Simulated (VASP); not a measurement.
Te:

```
Te
1.0
     7.50685    0.00000    0.00000
     0.00000    7.50685    0.00000
     0.00000    0.00000    2.75265
Te
6
Direct
  0.17680 0.32320 0.00000
  0.32320 0.82320 0.00000
  0.82320 0.67680 0.00000
  0.67680 0.17680 0.00000
  0.00000 0.00000 0.00000
  0.50000 0.50000 0.00000
```

The cell was generated, and may not be a known phase.

| Quantity | Value |
| --- | --- |
| Program | VASP 6.6.1 |
| Task | relaxation of cell and atoms |
| Functional | PBE |
| Potentials or basis | VASP PAW PBE potentials, release 64 (Te) |
| Cutoff | 600 eV |
| k mesh | 2 × 2 × 6 |
| Occupations | gaussian, width 0.1 eV |
| Spin | no spin polarisation |

At the start: pressure 31.5 GPa; volume 25.85 Å³/atom.

Problem. Where does the relaxation end?

Solution. Over 31 steps the energy falls by 783.6 meV/atom and the volume is 38.57 Å³/atom (+49.2 %); space group P4/mbm (No. 127, to 0.1 Å) before and after.

The path:
| step | energy change (eV) | largest force (eV/Å) | pressure (GPa) | volume (Å³) |
| --- | --- | --- | --- | --- |
| 1 | 0.0000 | 0.9141 | 31.48 | 155.12 |
| 2 | -2.1957 | 0.3083 | -6.06 | 298.68 |
| 3 | -4.5160 | 0.0745 | -0.26 | 217.36 |
| 4 | -4.5196 | 0.0635 | 0.05 | 215.76 |
| 5 | -4.5202 | 0.0540 | 0.32 | 214.42 |
| 6 | -4.5442 | 0.1069 | 0.06 | 216.52 |
| 7 | -4.5459 | 0.0974 | 0.10 | 216.08 |
| 8 | -4.5477 | 0.0997 | -0.01 | 216.73 |
| 9 | -4.5506 | 0.1075 | -0.33 | 218.69 |
| 10 | -4.5515 | 0.1065 | -0.32 | 218.68 |
| 11 | -4.5542 | 0.1047 | -0.29 | 218.66 |
| 12 | -4.5593 | 0.1001 | -0.22 | 218.61 |
| 13 | -4.5688 | 0.0891 | -0.07 | 218.52 |
| 14 | -4.5828 | 0.0548 | 0.22 | 218.33 |
| 15 | -4.5892 | 0.0029 | 0.85 | 217.94 |
| 16 | -4.5906 | 0.0027 | 0.82 | 218.23 |
| 17 | -4.5946 | 0.0017 | 0.75 | 219.13 |
| 18 | -4.6023 | 0.0086 | 0.57 | 220.92 |
| 19 | -4.6215 | 0.0539 | 0.23 | 224.52 |
| 20 | -4.6616 | 0.0691 | -0.53 | 231.85 |
| 21 | -4.6041 | 0.0248 | -2.08 | 246.93 |
| 22 | -4.6681 | 0.0586 | -0.82 | 234.75 |
| 23 | -4.6725 | 0.0530 | -0.87 | 235.59 |
| 24 | -4.6761 | 0.0458 | -0.93 | 236.72 |
| 25 | -4.6746 | 0.0319 | -1.09 | 239.00 |
| 26 | -4.6770 | 0.0408 | -0.98 | 237.51 |
| 27 | -4.6853 | 0.0355 | -0.78 | 236.33 |
| 28 | -4.6978 | 0.0231 | -0.23 | 233.29 |
| 29 | -4.6993 | 0.0178 | 0.04 | 231.85 |
| 30 | -4.7009 | 0.0157 | 0.06 | 231.64 |
| 31 | -4.7015 | 0.0131 | 0.09 | 231.42 |

Final structure:
```
Te
1.0
     8.63040    0.00000    0.00000
     0.00000    8.63040    0.00000
     0.00000    0.00000    3.10693
Te
6
Direct
  0.23621 0.26379 0.00000
  0.26379 0.76379 0.00000
  0.76379 0.73621 0.00000
  0.73621 0.23621 0.00000
  0.00000 0.00000 0.00000
  0.50000 0.50000 0.00000
```

Caveat: the k points lie up to 0.36 Å⁻¹ apart in the final cell; the volume moved by over 15 % at a fixed basis, so the end points are rough; the highest band isn't always empty, so the run may have too few bands.

Cost: the PBE cell relaxation behind this (6 atoms in its input) took 12 min (wall time) on one MPI rank of Intel Xeon Platinum 8488C (Sapphire Rapids). The command was `mpirun -np 1 vasp_std > vasp.out`. The host was shared, so the time is rough.

Checking the settings:

The output of the VASP run above holds a warning:

```
Your highest band is occupied at some k-points! Unless you are
performing a calculation for an insulator or semiconductor, without
unoccupied bands, you have included TOO FEW BANDS!! Please increase
the parameter NBANDS in file INCAR to ensure that the highest band
is unoccupied at all k-points. It is always recommended to include
a few unoccupied bands to accelerate the convergence of
molecular-dynamics runs (even for insulators or semiconductors),
since the presence of unoccupied bands improves wavefunction
prediction and helps to suppress 'band-crossings'.
```

With 22 bands the highest one wasn't always empty. A run without an empty band can't tell whether further states should be occupied, and if they should, its results are off.

The run was repeated with this line in the INCAR, all else as before:

```
NBANDS = 31
```

The warning no longer appears.

|  | first run | second run |
| --- | --- | --- |
| relaxed volume per atom (Å³) | 38.57 | 38.51 |
| relaxed length of the first cell vector (Å) | 8.630 | 8.626 |
| relaxed length of the third cell vector (Å) | 3.107 | 3.106 |

Here the values hardly move, which could only be known by checking.

Both runs used VASP 6.6.1, the later one in a build with local bug fixes. The second took 11 min on one core of an Intel Xeon 6975P-C, on a shared host.
